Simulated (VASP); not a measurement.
# In3GaP4 (P-43m) in VASP: dielectric tensor with r2SCAN

Aim: the dielectric tensor of In3GaP4 with r2SCAN.

All numbers are computed with VASP 6.6.1; they aren't measurements. Logs are shortened: lines on timing, memory, paths and dates and some standing lists are left out, and cuts for length are marked.

## (1) The cell of the first run

It takes space group P-43m (No. 215, cubic). The conventional cell has a = 5.792 Å, b = 5.792 Å, c = 5.792 Å, α = 90.00°, β = 90.00°, γ = 90.00°. Ga (site symmetry -43m) has 4 P at 2.40 Å within 3.2 Å. P (site symmetry 3m) has 1 Ga at 2.40 Å and 3 In at 2.55 Å within 3.2 Å. In (site symmetry -42m) has 4 P at 2.55 Å within 3.4 Å.

## (2) Dielectric tensor, r2SCAN

File INCAR:

```
PREC = Accurate
ENCUT = 520
EDIFF = 1E-8
ISMEAR = 0
SIGMA = 0.01
LREAL = False
LASPH = True
NELM = 80
ALGO = Normal
ISIF = 2
LWAVE = False
LCHARG = False
METAGGA = R2SCAN
LMIXTAU = True
LCALCEPS = True
KPAR = 4
```

File KPOINTS:

```
regular mesh
0
Gamma
  4 4 4
```

File POSCAR:

```
In3GaP4
1.0
    5.7923851478      0.0000000000      0.0000000000
    0.0000000000      5.7923851478      0.0000000000
    0.0000000000      0.0000000000      5.7923851478
Ga P In
1 4 3
Direct
    0.0000000000      0.0000000000      0.0000000000
    0.2388565428      0.2388565428      0.2388565428
    0.7611434572      0.7611434572      0.2388565428
    0.7611434572      0.2388565428      0.7611434572
    0.2388565428      0.7611434572      0.7611434572
    0.5000000000      0.5000000000      0.0000000000
    0.5000000000      0.0000000000      0.5000000000
    0.0000000000      0.5000000000      0.5000000000
```

Potentials or basis: VASP PAW PBE potentials, release 64 (Ga_d, P, In_d).

The run is started by

```console
> cat potpaw_PBE.64/Ga_d/POTCAR potpaw_PBE.64/P/POTCAR potpaw_PBE.64/In_d/POTCAR > POTCAR
> mpirun -np 4 vasp_std > vasp.out
```

OUTCAR:

```text
PREC = Accurate
   ENCUT = 520
   EDIFF = 1E-8
   ISMEAR = 0
   LREAL = False
   LASPH = True
   NELM = 80
   ISIF = 2
   METAGGA = R2SCAN

 ion  position               nearest neighbor table
   1  0.000  0.000  0.000-   2 2.40   3 2.40   4 2.40   5 2.40
   2  0.239  0.239  0.239-   1 2.40   6 2.55   7 2.55   8 2.55
   3  0.761  0.761  0.239-   1 2.40   6 2.55   7 2.55   8 2.55
   4  0.761  0.239  0.761-   1 2.40   6 2.55   7 2.55   8 2.55
   5  0.239  0.761  0.761-   1 2.40   6 2.55   7 2.55   8 2.55
   6  0.500  0.500  0.000-   2 2.55   3 2.55   4 2.55   5 2.55
   7  0.500  0.000  0.500-   2 2.55   3 2.55   4 2.55   5 2.55
   8  0.000  0.500  0.500-   2 2.55   3 2.55   4 2.55   5 2.55

  LATTYP: Found a simple cubic cell.
 ALAT       =     5.7923851478

  Lattice vectors:

 A1 = (   5.7923851478,   0.0000000000,   0.0000000000)
 A2 = (   0.0000000000,   5.7923851478,   0.0000000000)
 A3 = (   0.0000000000,   0.0000000000,   5.7923851478)

Analysis of symmetry for initial positions (statically):
=====================================================================
 Subroutine PRICEL returns:
 Original cell was already a primitive cell.

 Routine SETGRP: Setting up the symmetry group for a
 simple cubic supercell.

 Subroutine GETGRP returns: Found 24 space group operations
 (whereof 24 operations were pure point group operations)
 out of a pool of 48 trial point group operations.

The static configuration has the point symmetry T_d .

Analysis of symmetry for dynamics (positions and initial velocities):
=====================================================================
 Subroutine PRICEL returns:
 Original cell was already a primitive cell.

 Routine SETGRP: Setting up the symmetry group for a
 simple cubic supercell.

 Subroutine GETGRP returns: Found 24 space group operations
 (whereof 24 operations were pure point group operations)
 out of a pool of 48 trial point group operations.

The dynamic configuration has the point symmetry T_d .

 Subroutine INISYM returns: Found 24 space group operations
 (whereof 24 operations are pure point group operations),
 and found     1 'primitive' translations

----------------------------------------------------------------------------------------

                                     Primitive cell

  volume of cell :     194.3445

  direct lattice vectors                    reciprocal lattice vectors
     5.792385148  0.000000000  0.000000000     0.172640454  0.000000000  0.000000000
     0.000000000  5.792385148  0.000000000     0.000000000  0.172640454  0.000000000
     0.000000000  0.000000000  5.792385148     0.000000000  0.000000000  0.172640454

  length of vectors
     5.792385148  5.792385148  5.792385148     0.172640454  0.172640454  0.172640454

  position of ions in fractional coordinates (direct lattice)
     0.000000000  0.000000000  0.000000000
     0.238856543  0.238856543  0.238856543
     0.761143457  0.761143457  0.238856543
     0.761143457  0.238856543  0.761143457
     0.238856543  0.761143457  0.761143457
     0.500000000  0.500000000  0.000000000
     0.500000000  0.000000000  0.500000000
     0.000000000  0.500000000  0.500000000

  ion indices of the primitive-cell ions
   primitive index   ion index
                 1           1
                 2           2
                 3           3
                 4           4
                 5           5
                 6           6
                 7           7
                 8           8

----------------------------------------------------------------------------------------

 KPOINTS: regular mesh

Automatic generation of k-mesh.
 Grid dimensions read from file:
 generate k-points for:    4    4    4

 Generating k-lattice:

  Cartesian coordinates                     Fractional coordinates (reciprocal lattice)
     0.043160113  0.000000000  0.000000000     0.250000000  0.000000000  0.000000000
     0.000000000  0.043160113  0.000000000     0.000000000  0.250000000  0.000000000
[... 51 lines left out ...]
   POTIM  = 0.5000    time-step for ionic-motion
   TEBEG  =    0.0;   TEEND  =   0.0 temperature during run
   PSTRESS=    0.0 pullay stress
   NELECT =      72.0000    total number of electrons
   NUPDOWN=      -1.0000    fix difference up-down
   EMIN   =  10.00;   EMAX   =-10.00  energy-range for DOS
   EFERMI =   0.00;   METHOD = LEGACY
   ISMEAR =     0;   SIGMA  =   0.01  broadening in eV -4-tet -1-fermi 0-gaus
   EFERMI_NEDOS =   21; number of points for ismear=-14 and -15
   IALGO  =     38    algorithm
   IMIX   =      4    mixing-type and parameters
     AMIX     =   0.40;   BMIX     =  1.00
     AMIX_MAG =   1.60;   BMIX_MAG =  1.00
  volume/ion in A,a.u.               =      24.29       163.94
  Fermi-wavevector in a.u.,A,eV,Ry     =   1.175786  2.221913 18.809679  1.382472
  Thomas-Fermi vector in A             =   2.312161
   LORBIT       =      0    0 simple, 1 ext, 2 COOP (PROOUT), +10 PAW based schemes
   METAGGA = R2SCAN    functional components
   LHFCALC =     F    Hartree Fock is set to
   AEXX    =    0.0000 exact exchange contribution
   IVDW    =     0    specifies the selected vdW correction
   LEPSILON=     F    determine dielectric tensor
   LRPA    =     F    only Hartree local field effects (RPA)
   LRPA       =     F
 non-spin polarized calculation
 Gauss-broadening in eV      SIGMA  =   0.01
  energy-cutoff  :      520.00
  volume of cell :      194.34
 maximum number of plane-waves:      5248
 NGX is ok and might be reduce to    48
   NGX = 21   NGY = 21   NGZ = 21

 Total electronic dipole moment: p[elc]=(     0.00000     0.00000    -0.00000 ) |e| Angst

 number of electron      72.0000000 magnetization

 Free energy of the ion-electron system (eV)
  ---------------------------------------------------
  ext. energy  EPLUGINS =         0.00000000
  ---------------------------------------------------
  free energy    TOTEN  =      -118.20201258 eV

  energy without entropy =     -118.20201258  energy(sigma->0) =     -118.20201258

 E-fermi :   4.7817     XC(G=0):  -9.9606

 val. band max:        4.7328228345   @ k =   0.0000   0.0000   0.0000
 cond. band min:   10000.0000000000   @ k =   0.0000   0.0000   0.0000
 fundamental gap:   9995.2671771655
 Fermi energy:         4.7816941292

 k-point     1 :       0.0000    0.0000    0.0000
  band No.  band energies     occupation
      1     -10.3045      2.00000
      2     -10.3038      2.00000
      3     -10.3032      2.00000
      4     -10.1880      2.00000
      5     -10.1880      2.00000
      6     -10.0065      2.00000
[... 955 lines left out ...]
     42   10000.0000      0.00000
     43   10000.0000      0.00000

------------------------ aborting loop because EDIFF is reached ----------------------------------------

            Ionic dipole moment: p[ion]=(   -75.30101   -75.30101   -75.30101 ) |e| Angst

 Total electronic dipole moment: p[elc]=(    -0.00000    -0.00000     0.09105 ) |e| Angst

 MACROSCOPIC STATIC DIELECTRIC TENSOR (including local field effects)
 ------------------------------------------------------
           9.477599     0.000000    -0.000000
           0.000000     9.477599    -0.000000
          -0.000000    -0.000000     9.477599
 ------------------------------------------------------

 PIEZOELECTRIC TENSOR (including local field effects) (e Angst)
          XX          YY          ZZ          XY          YZ          ZX
  --------------------------------------------------------------------------------
  x    -0.00000    -0.00000    -0.00000     0.00000    -9.80905     0.00000
  y    -0.00000     0.00000     0.00000     0.00000     0.00000    -9.80905
  z     0.00000    -0.00000    -0.00000    -9.80905     0.00000     0.00000

 PIEZOELECTRIC TENSOR (including local field effects) (C/m^2)
          XX          YY          ZZ          XY          YZ          ZX
  --------------------------------------------------------------------------------
  x    -0.00000    -0.00000    -0.00000     0.00000    -0.80866     0.00000
  y    -0.00000     0.00000     0.00000     0.00000     0.00000    -0.80866
  z     0.00000    -0.00000    -0.00000    -0.80866     0.00000     0.00000

 BORN EFFECTIVE CHARGES (including local field effects) (in |e|, cummulative output)
 ---------------------------------------------------------------------------------
 ion    1
    1     2.39437    -0.00000     0.00000
    2    -0.00000     2.39437     0.00000
    3     0.00000     0.00000     2.39437
 ion    2
    1    -2.49178    -0.10146    -0.10146
    2    -0.10146    -2.49178    -0.10146
    3    -0.10146    -0.10146    -2.49178
 ion    3
    1    -2.49178    -0.10146     0.10146
    2    -0.10146    -2.49178     0.10146
    3     0.10146     0.10146    -2.49178
 ion    4
    1    -2.49178     0.10146    -0.10146
    2     0.10146    -2.49178     0.10146
    3    -0.10146     0.10146    -2.49178
 ion    5
    1    -2.49178     0.10146     0.10146
    2     0.10146    -2.49178    -0.10146
    3     0.10146    -0.10146    -2.49178
 ion    6
    1     2.64387     0.00000     0.00000
    2    -0.00000     2.64387    -0.00000
    3    -0.00000     0.00000     2.28501
 ion    7
    1     2.64387     0.00000     0.00000
    2     0.00000     2.28501    -0.00000
    3     0.00000     0.00000     2.64387
 ion    8
    1     2.28501    -0.00000     0.00000
    2     0.00000     2.64387     0.00000
    3    -0.00000     0.00000     2.64387

  FORCE on cell =-STRESS in cart. coord.  units (eV):
  Direction    XX          YY          ZZ          XY          YZ          ZX
  --------------------------------------------------------------------------------------
  -------------------------------------------------------------------------------------
  Total       -0.1207169     -0.1207169     -0.1207169     -0.0000000      0.0000000     -0.0000000
  in kB       -0.9951911     -0.9951911     -0.9951911     -0.0000000      0.0000000     -0.0000000
  external PRESSURE =      -0.9951911 kB  Pullay stress =       0.0000000 kB

 VOLUME and BASIS-vectors are now :
 -----------------------------------------------------------------------------
  energy-cutoff  :      520.00
  volume of cell :      194.34
      direct lattice vectors                 reciprocal lattice vectors
     5.792385148  0.000000000  0.000000000     0.172640454  0.000000000  0.000000000
     0.000000000  5.792385148  0.000000000     0.000000000  0.172640454  0.000000000
     0.000000000  0.000000000  5.792385148     0.000000000  0.000000000  0.172640454

 POSITION                                       TOTAL-FORCE (eV/Angst)
 -----------------------------------------------------------------------------------
      0.00000      0.00000      0.00000        -0.000000      0.000000     -0.000000
      1.38355      1.38355      1.38355         0.004230      0.004230      0.004230
      4.40884      4.40884      1.38355        -0.004230     -0.004230      0.004230
      4.40884      1.38355      4.40884        -0.004230      0.004230     -0.004230
      1.38355      4.40884      4.40884         0.004230     -0.004230     -0.004230
      2.89619      2.89619      0.00000        -0.000000      0.000000     -0.000000
      2.89619      0.00000      2.89619        -0.000000      0.000000      0.000000
      0.00000      2.89619      2.89619        -0.000000     -0.000000     -0.000000
 -----------------------------------------------------------------------------------
    total drift:                               -0.000000     -0.000000      0.000000

  FREE ENERGIE OF THE ION-ELECTRON SYSTEM (eV)
  ---------------------------------------------------
  free  energy   TOTEN  =      -118.2020125815 eV

  energy  without entropy=     -118.2020125815  energy(sigma->0) =     -118.20201258
```

Run time: 71 min. Hardware: 4 MPI ranks of Intel Xeon Platinum 8259CL at 2.50GHz (Skylake/Cascade Lake), shared host; peak memory 0.9 GiB.

What came out:

| Item | Value |
| --- | --- |
| Band gap on the k mesh | 1.22 eV |
| Electronic dielectric tensor (diagonal) | 9.48 |
| Born charges (mean of the diagonal) | Ga +2.39; P -2.49; In +2.52 e |

Electronic dielectric tensor:
```
9.48 0.00 0.00
0.00 9.48 0.00
0.00 0.00 9.48
```

Born effective charge tensors (e):
atom 1, Ga
```
2.39 0.00 0.00
0.00 2.39 0.00
0.00 0.00 2.39
```
atom 2, P
```
-2.49 -0.10 -0.10
-0.10 -2.49 -0.10
-0.10 -0.10 -2.49
```
atom 3, P
```
-2.49 -0.10  0.10
-0.10 -2.49  0.10
 0.10  0.10 -2.49
```
atom 4, P
```
-2.49  0.10 -0.10
 0.10 -2.49  0.10
-0.10  0.10 -2.49
```
atom 5, P
```
-2.49  0.10  0.10
 0.10 -2.49 -0.10
 0.10 -0.10 -2.49
```
atom 6, In
```
2.64 0.00 0.00
0.00 2.64 0.00
0.00 0.00 2.29
```
atom 7, In
```
2.64 0.00 0.00
0.00 2.29 0.00
0.00 0.00 2.64
```
atom 8, In
```
2.29 0.00 0.00
0.00 2.64 0.00
0.00 0.00 2.64
```

Dipole moments of the cell (e·Å, modulo the quantum; the electronic one includes what the last applied field induces): ionic -75.301, -75.301, -75.301; electronic 0.000, 0.000, 0.091

Caveat: the PAW data sets were made with another functional, which shifts forces and pressure a little; spin-orbit coupling is left out, which moves the levels of the heavy elements. A k mesh can miss the band edges.

Where the log of VASP gives a gap of about 10000 eV, its empty bands hold a placeholder energy. The results here don't use that gap.

Follow-up:

There is a warning in the output of the VASP run above:

```
One or more components of EFIELD_PEAD are too large for comfort. In
all probability, you are too near to the onset of Zener tunneling.
Possible SOLUTIONS:
) Choose a smaller electric field.
) Use a less dense grid of k-points.
```

The finite field is too strong for this gap and k mesh. Near the onset of Zener tunnelling the polarised state is no longer stable, and the response needn't be linear. A weaker field also needs a tight EDIFF, as the signal shrinks with it.

So the calculation was run again with this line in the INCAR, and nothing else changed:

```
EFIELD_PEAD = 0.002 0.002 0.002
```

The warning no longer appears.

|  | first run | second run |
| --- | --- | --- |
| electronic dielectric constant, mean of the diagonal | 9.48 | 9.42 |
| largest Born charge in size, mean of the diagonal (e) | 2.52 | 2.52 |

Here the values hardly move, which could only be known by checking.

Both runs used VASP 6.6.1, the later one in a build with local bug fixes. The second took 103 min on one core of an Intel Xeon 6975P-C, on a shared host.
